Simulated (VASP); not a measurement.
# LiS4 (P4/mmm) in VASP: notebook

Runs on LiS4. Level: PBE. Tasks: relaxation of cell and atoms, single point.

Program: VASP 6.6.1. These are calculated values, not measurements. Logs are shortened: lines on timing, memory, paths and dates and some standing lists are left out, and cuts for length are marked.

### Step 1. The cell of the first run

Symmetry: P4/mmm, No. 123, tetragonal system. The conventional cell has a = 4.727 Å, b = 4.727 Å, c = 5.799 Å, α = 90.00°, β = 90.00°, γ = 90.00°. Around Li (site symmetry 4/mmm) lie 8 S at 3.40 Å. Around S (site symmetry m2m) lie 4 S at 2.20 to 2.52 Å.

The cell was built by a generator and needn't be a form met in nature.

### Step 2. Relaxation of cell and atoms, PBE (random cell by space group and Wyckoff sites (P4/mmm, No. 123))

Contents of INCAR:

```
SYSTEM = LiS4
ALGO = Normal
EDIFF = 1E-6
EDIFFG = -0.04
ENCUT = 600
GGA = PE
IBRION = 2
ISIF = 3
ISMEAR = 0
LASPH = .TRUE.
LCHARG = .FALSE.
LREAL = .FALSE.
LWAVE = .FALSE.
NELM = 100
NSW = 90
PREC = Accurate
SIGMA = 0.1
```

Contents of KPOINTS:

```
k-points
0
G
  4 4 4
  0 0 0
```

Contents of POSCAR:

```
LiS4
1.0
    4.7274599400      0.0000000000      0.0000000000
    0.0000000000      4.7274599400      0.0000000000
    0.0000000000      0.0000000000      5.7993598900
Li S
1 4
Direct
    0.0000000000      0.0000000000      0.0000000000
    0.2669667600      0.2669667600      0.5000000000
    0.7330332400      0.7330332400      0.5000000000
    0.7330332400      0.2669667600      0.5000000000
    0.2669667600      0.7330332400      0.5000000000
```

Potentials or basis: VASP PAW PBE potentials, release 64 (Li_sv, S).

The run is started by

```
cat potpaw_PBE.64/Li_sv/POTCAR potpaw_PBE.64/S/POTCAR > POTCAR
mpirun -np 1 vasp_std > vasp.out
```

OUTCAR:

```text
SYSTEM = LiS4
   EDIFF = 1E-6
   EDIFFG = -0.04
   ENCUT = 600
   GGA = PE
   IBRION = 2
   ISIF = 3
   ISMEAR = 0
   LASPH = .TRUE.
   LREAL = .FALSE.
   NELM = 100
   NSW = 90
   PREC = Accurate

 ion  position               nearest neighbor table
   1  0.000  0.000  0.000-
   2  0.267  0.267  0.500-   4 2.20   5 2.20   5 2.52   4 2.52
   3  0.733  0.733  0.500-   4 2.20   5 2.20   5 2.52   4 2.52
   4  0.733  0.267  0.500-   2 2.20   3 2.20   2 2.52   3 2.52
   5  0.267  0.733  0.500-   2 2.20   3 2.20   2 2.52   3 2.52

  LATTYP: Found a simple tetragonal cell.
 ALAT       =     4.7274599400
 C/A-ratio  =     1.2267390869

  Lattice vectors:

 A1 = (   4.7274599400,   0.0000000000,   0.0000000000)
 A2 = (   0.0000000000,   4.7274599400,   0.0000000000)
 A3 = (   0.0000000000,   0.0000000000,   5.7993598900)

Analysis of symmetry for initial positions (statically):
=====================================================================
 Subroutine PRICEL returns:
 Original cell was already a primitive cell.

 Routine SETGRP: Setting up the symmetry group for a
 simple tetragonal supercell.

 Subroutine GETGRP returns: Found 16 space group operations
 (whereof 16 operations were pure point group operations)
 out of a pool of 16 trial point group operations.

The static configuration has the point symmetry D_4h.

Analysis of symmetry for dynamics (positions and initial velocities):
=====================================================================
 Subroutine PRICEL returns:
 Original cell was already a primitive cell.

 Routine SETGRP: Setting up the symmetry group for a
 simple tetragonal supercell.

 Subroutine GETGRP returns: Found 16 space group operations
 (whereof 16 operations were pure point group operations)
 out of a pool of 16 trial point group operations.

The dynamic configuration has the point symmetry D_4h.

 Subroutine INISYM returns: Found 16 space group operations
 (whereof 16 operations are pure point group operations),
 and found     1 'primitive' translations

----------------------------------------------------------------------------------------

                                     Primitive cell

  volume of cell :     129.6092

  direct lattice vectors                    reciprocal lattice vectors
     4.727459940  0.000000000  0.000000000     0.211530084  0.000000000  0.000000000
     0.000000000  4.727459940  0.000000000     0.000000000  0.211530084  0.000000000
[... 104 lines left out ...]
     AMIX_MAG =   1.60;   BMIX_MAG =  1.00
  volume/ion in A,a.u.               =      25.92       174.93
  Fermi-wavevector in a.u.,A,eV,Ry     =   0.970475  1.833931 12.814251  0.941821
  Thomas-Fermi vector in A             =   2.100613
   LORBIT       =      0    0 simple, 1 ext, 2 COOP (PROOUT), +10 PAW based schemes
   GGA     = PE    functional components
   LHFCALC =     F    Hartree Fock is set to
   AEXX    =    0.0000 exact exchange contribution
   IVDW    =     0    specifies the selected vdW correction
   LEPSILON=     F    determine dielectric tensor
   LRPA    =     F    only Hartree local field effects (RPA)
 conjugate gradient relaxation of ions
 non-spin polarized calculation
 Gauss-broadening in eV      SIGMA  =   0.10
  energy-cutoff  :      600.00
  volume of cell :      129.61
 maximum number of plane-waves:      4364
 NGX is ok and might be reduce to    40
   NGX = 19   NGY = 19   NGZ = 23

--------------------------------------- Ionic step        1  -------------------------------------------

 number of electron      26.9999991 magnetization

 Free energy of the ion-electron system (eV)
  ---------------------------------------------------
  ext. energy  EPLUGINS =         0.00000000
  ---------------------------------------------------
  free energy    TOTEN  =       -17.43662576 eV

  energy without entropy =      -17.43094063  energy(sigma->0) =      -17.43378320

------------------------ aborting loop because EDIFF is reached ----------------------------------------

  FORCE on cell =-STRESS in cart. coord.  units (eV):
  Direction    XX          YY          ZZ          XY          YZ          ZX
  --------------------------------------------------------------------------------------
  -------------------------------------------------------------------------------------
  Total        7.5446430      7.5446430     -5.2370247      0.0000000     -0.0000000      0.0000000
  in kB       93.2638842     93.2638842    -64.7380220      0.0000000     -0.0000000      0.0000000
  external PRESSURE =      40.5965821 kB  Pullay stress =       0.0000000 kB
[... 98 lines left out ...]
  FREE ENERGIE OF THE ION-ELECTRON SYSTEM (eV)
  ---------------------------------------------------
  free  energy   TOTEN  =       -17.9905813439 eV

  energy  without entropy=      -17.9739629329  energy(sigma->0) =      -17.98227214

 E-fermi :   4.5608     XC(G=0):  -9.0997

 val. band max:        4.5031216267   @ k =   0.0000   0.0000   0.5000
 cond. band min:       4.7709124415   @ k =   0.5000   0.2500   0.0000
 fundamental gap:      0.2677908147
 Fermi energy:         4.5608005338

 k-point     1 :       0.0000    0.0000    0.0000
  band No.  band energies     occupation
      1     -41.8255      2.00000
      2     -12.4171      2.00000
      3      -8.7187      2.00000
      4      -8.7187      2.00000
      5      -4.6367      2.00000
      6      -3.6244      2.00000
[... 337 lines left out ...]
      4      -9.4303      2.00000
      5      -7.8289      2.00000
      6      -0.0011      2.00000
[... 9 lines left out ...]
     16       3.8967      2.00000
     17       4.4555      1.86355

[... ionic steps 4 to 10 ...]

--------------------------------------- Ionic step       11  -------------------------------------------

 number of electron      27.0000008 magnetization

------------------------ aborting loop because EDIFF is reached ----------------------------------------
[... 73 lines left out ...]
--------------------------------------- Ionic step       13  -------------------------------------------

 number of electron      27.0000007 magnetization

 Free energy of the ion-electron system (eV)
  ---------------------------------------------------
  ext. energy  EPLUGINS =         0.00000000
  ---------------------------------------------------
  free energy    TOTEN  =       -18.93018159 eV

  energy without entropy =      -18.92745683  energy(sigma->0) =      -18.92881921

 E-fermi :   4.3786     XC(G=0):  -8.9822

 val. band max:        4.2986133193   @ k =   0.5000   0.5000   0.0000
 cond. band min:       4.3967357909   @ k =   0.0000   0.0000   0.5000
 fundamental gap:      0.0981224716
 Fermi energy:         4.3785936506

 k-point     1 :       0.0000    0.0000    0.0000
  band No.  band energies     occupation
      1     -42.0911      2.00000
      2     -12.5475      2.00000
      3      -8.8532      2.00000
      4      -8.8532      2.00000
      5      -4.7819      2.00000
      6      -3.7700      2.00000
[... 381 lines left out ...]
  FREE ENERGIE OF THE ION-ELECTRON SYSTEM (eV)
  ---------------------------------------------------
  free  energy   TOTEN  =       -18.9301815904 eV

  energy  without entropy=      -18.9274568293  energy(sigma->0) =      -18.92881921

 reached required accuracy - stopping structural energy minimisation
```

CONTCAR:

```text
LiS4
   1.00000000000000
     4.9641922906316829    0.0000000000000000    0.0000000000000000
     0.0000000000000000    4.9641922906316829   -0.0000000000000000
     0.0000000000000000   -0.0000000000000000    3.9924632490465517
  Li              S
     1     4
Direct
     0.0000000000000000    0.0000000000000000    0.0000000000000000
     0.2729957418076696    0.2729957418076696    0.5000000000000000
     0.7270042581923305    0.7270042581923305    0.5000000000000000
     0.7270042581923305    0.2729957418076696    0.5000000000000000
     0.2729957418076696    0.7270042581923305    0.5000000000000000

  0.00000000E+00  0.00000000E+00  0.00000000E+00
  0.00000000E+00  0.00000000E+00  0.00000000E+00
  0.00000000E+00  0.00000000E+00  0.00000000E+00
  0.00000000E+00  0.00000000E+00  0.00000000E+00
  0.00000000E+00  0.00000000E+00  0.00000000E+00
```

It took 4.5 min on 1 thread of Intel Xeon Platinum 8488C (Sapphire Rapids), shared host; peak memory 0.29 GiB.

Results:

```
Free energy                            : -18.9302 eV
Relaxed volume                         : 19.68 Å³/atom
Relaxed cell                           : a = 4.964 Å, b = 4.964 Å, c = 3.992 Å, α = 90.00°, β = 90.00°, γ = 90.00°
Space group after relaxing (to 0.05 Å) : P4/mmm (No. 123)
Energy gained by relaxing              : 298.7 meV/atom
Ionic steps                            : 13
Pressure after relaxing                : 0.1 GPa
Largest force after relaxing           : 0.021 eV/Å
```

Forces in eV/Å, atoms in the order of the input:
```
Li   0.000  0.000  0.000
S   -0.015 -0.015  0.000
S    0.015  0.015  0.000
S    0.015 -0.015  0.000
S   -0.015  0.015  0.000
```

Stress tensor (GPa, compression positive):
```
0.17 0.00 0.00
0.00 0.17 0.00
0.00 0.00 0.01
```

Step by step:
| step | energy change (eV) | largest force (eV/Å) | pressure (GPa) | volume (Å³) |
| --- | --- | --- | --- | --- |
| 1 | 0.0000 | 0.0539 | 4.06 | 129.61 |
| 2 | -0.5419 | 0.4941 | -3.93 | 141.63 |
| 3 | -0.5540 | 0.4302 | -3.02 | 139.85 |
| 4 | -0.8207 | 0.3040 | -2.80 | 132.35 |
| 5 | -1.3708 | 0.3573 | -0.82 | 109.88 |
| 6 | -1.4080 | 0.6690 | 0.63 | 102.34 |
| 7 | -1.4076 | 0.5727 | 0.14 | 104.63 |
| 8 | -1.4568 | 0.0189 | -1.91 | 101.46 |
| 9 | -1.4620 | 0.1136 | -1.49 | 102.17 |
| 10 | -1.4861 | 0.0537 | 0.49 | 96.30 |
| 11 | -1.4874 | 0.0661 | 0.08 | 97.32 |
| 12 | -1.4913 | 0.0462 | 0.08 | 97.75 |
| 13 | -1.4936 | 0.0206 | 0.11 | 98.39 |

Final structure:
```
CELL_PARAMETERS angstrom
4.96419 0.00000 0.00000
0.00000 4.96419 0.00000
0.00000 0.00000 3.99246
ATOMIC_POSITIONS crystal
Li 0.00000 0.00000 0.00000
S 0.27300 0.27300 0.50000
S 0.72700 0.72700 0.50000
S 0.72700 0.27300 0.50000
S 0.27300 0.72700 0.50000
```

Levels at points of the mesh, in eV from the Fermi level:
| k point | band 11 | band 12 | band 13 | band 14 | band 15 | band 16 |
| --- | --- | --- | --- | --- | --- | --- |
| (0.00, 0.00, 0.00) | -1.74 | -1.74 | 0.78 | 2.72 | 3.00 | 3.00 |
| (0.50, 0.00, 0.00) | -2.23 | -1.83 | -1.16 | -0.24 | 0.74 | 3.46 |
| (0.50, 0.50, 0.00) | -2.29 | -2.29 | -1.66 | -1.26 | -1.26 | -0.84 |
| (0.00, 0.00, 0.50) | -2.90 | -2.90 | 0.02 | 3.04 | 3.06 | 3.06 |
| (0.50, 0.00, 0.50) | -2.10 | -2.08 | -1.75 | -1.46 | 0.88 | 3.51 |
| (0.50, 0.50, 0.50) | -3.04 | -3.04 | -2.78 | -1.12 | -1.12 | -0.72 |

Caveat: the cutoff is under 1.25 times the usual one of these potentials, so pressure, stress and relaxed cells hold a basis-set (Pulay) error; the volume moved by over 15 % at a fixed basis, so the end points are rough; the bands computed are all filled at some k points, so no gap is given.

### Step 3. Single point, PBE (random cell by space group and Wyckoff sites (P4/mmm, No. 123))

Contents of INCAR:

```
PREC = Accurate ; ENCUT = 520
EDIFF = 1E-7 ; ISMEAR = 0
SIGMA = 0.1 ; LREAL = False
LASPH = True ; NELM = 100
ALGO = Normal ; ISIF = 2
LWAVE = False ; LCHARG = True
GGA = PE ; LELF = True
LVHAR = True ; NBANDS = 22
```

Contents of KPOINTS:

```
regular mesh
0
Gamma
  4 4 4
```

POSCAR is that of step 2.

Potentials or basis: VASP PAW PBE potentials, release 64 (Li_sv, S).

The run is started by

```
cat potpaw_PBE.64/Li_sv/POTCAR potpaw_PBE.64/S/POTCAR > POTCAR
mpirun -np 1 vasp_std > vasp.out
```

OUTCAR:

```text
PREC = Accurate
   ENCUT = 520
   EDIFF = 1E-7
   ISMEAR = 0
   LREAL = False
   LASPH = True
   NELM = 100
   ISIF = 2
   GGA = PE

 ion  position               nearest neighbor table
   1  0.000  0.000  0.000-
   2  0.267  0.267  0.500-   4 2.20   5 2.20   5 2.52   4 2.52
   3  0.733  0.733  0.500-   4 2.20   5 2.20   5 2.52   4 2.52
   4  0.733  0.267  0.500-   2 2.20   3 2.20   2 2.52   3 2.52
   5  0.267  0.733  0.500-   2 2.20   3 2.20   2 2.52   3 2.52

  LATTYP: Found a simple tetragonal cell.
 ALAT       =     4.7274599400
[... 644 lines left out ...]
  --------------------------------------------------------------------------------------
  -------------------------------------------------------------------------------------
  Total        7.5363203      7.5363203     -5.2548047      0.0000000      0.0000000      0.0000000
  in kB       93.1610035     93.1610035    -64.9578122      0.0000000      0.0000000      0.0000000
  external PRESSURE =      40.4547316 kB  Pullay stress =       0.0000000 kB

 VOLUME and BASIS-vectors are now :
 -----------------------------------------------------------------------------
  energy-cutoff  :      520.00
  volume of cell :      129.61
      direct lattice vectors                 reciprocal lattice vectors
     4.727459940  0.000000000  0.000000000     0.211530084  0.000000000  0.000000000
     0.000000000  4.727459940  0.000000000     0.000000000  0.211530084  0.000000000
     0.000000000  0.000000000  5.799359890     0.000000000  0.000000000  0.172432823

 POSITION                                       TOTAL-FORCE (eV/Angst)
 -----------------------------------------------------------------------------------
      0.00000      0.00000      0.00000         0.000000     -0.000000      0.000000
      1.26207      1.26207      2.89968         0.036580      0.036580      0.000000
      3.46539      3.46539      2.89968        -0.036580     -0.036580      0.000000
      3.46539      1.26207      2.89968        -0.036580      0.036580     -0.000000
      1.26207      3.46539      2.89968         0.036580     -0.036580      0.000000
 -----------------------------------------------------------------------------------
    total drift:                                0.000000      0.000000     -0.000000

  FREE ENERGIE OF THE ION-ELECTRON SYSTEM (eV)
  ---------------------------------------------------
  free  energy   TOTEN  =       -17.4360262271 eV

  energy  without entropy=      -17.4303398480  energy(sigma->0) =      -17.43318304
```

Wall time 36 s (1 thread of Intel Xeon Platinum 8488C (Sapphire Rapids), shared host); peak memory 0.23 GiB.

What came out:

| Property | Result |
| --- | --- |
| Free energy | -17.4360 eV |
| Largest force | 0.052 eV/Å |
| Band gap on the k mesh | none (metal or under the smearing width) |

Forces in eV/Å, atoms in the order of the input:
```
Li   0.000  0.000  0.000
S    0.037  0.037  0.000
S   -0.037 -0.037  0.000
S   -0.037  0.037  0.000
S    0.037 -0.037  0.000
```

Levels at points of the mesh, in eV from the Fermi level:
```tsv
k point	band 9	band 10	band 11	band 12	band 13	band 14	band 15	band 16	band 17	band 18
(0.00, 0.00, 0.00)	-5.84	-5.84	-2.59	-2.59	-0.15	0.59	2.55	3.00	3.82	3.82
(0.50, 0.00, 0.00)	-4.55	-4.46	-2.63	-1.76	-1.20	-0.93	0.95	1.22	1.35	4.42
(0.50, 0.50, 0.00)	-3.51	-3.20	-3.20	-2.92	-2.76	-1.44	-1.16	-1.16	0.12	2.38
(0.00, 0.00, 0.50)	-5.83	-5.83	-2.70	-2.70	0.55	1.46	2.34	3.00	3.61	3.81
(0.50, 0.00, 0.50)	-4.70	-4.45	-2.62	-1.82	-1.19	-1.06	0.95	2.72	2.81	3.74
(0.50, 0.50, 0.50)	-3.69	-3.19	-3.19	-3.04	-2.75	-1.44	-1.16	-1.16	0.11	3.66
```

Caveat: the cutoff is under 1.25 times the usual one of these potentials, so pressure, stress and relaxed cells hold a basis-set (Pulay) error.

Refining the calculation:

The output of one of the VASP runs behind these results (LiS4, PBE, 4×4×4 mesh) holds a warning:

```
Your highest band is occupied at some k-points! Unless you are
performing a calculation for an insulator or semiconductor, without
unoccupied bands, you have included TOO FEW BANDS!! Please increase
the parameter NBANDS in file INCAR to ensure that the highest band
is unoccupied at all k-points. It is always recommended to include
a few unoccupied bands to accelerate the convergence of
molecular-dynamics runs (even for insulators or semiconductors),
since the presence of unoccupied bands improves wavefunction
prediction and helps to suppress 'band-crossings'.
```

With 17 bands the highest one wasn't always empty. A run without an empty band can't tell whether further states should be occupied, and if they should, its results are off.

So the calculation was run again with this line in the INCAR, and nothing else changed:

```
NBANDS = 24
```

The warning no longer appears.

|  | first run | second run |
| --- | --- | --- |
| energy per atom, σ → 0 (eV) | -3.7858 | -3.7857 |
| relaxed volume per atom (Å³) | 19.68 | 19.66 |
| relaxed length of the first cell vector (Å) | 4.964 | 4.966 |
| relaxed length of the third cell vector (Å) | 3.992 | 3.985 |

Here the values hardly move, which could only be known by checking.

Both runs used VASP 6.6.1, the later one in a build with local bug fixes. The second took 273 s on one core of an Intel Xeon 6975P-C, on a shared host.
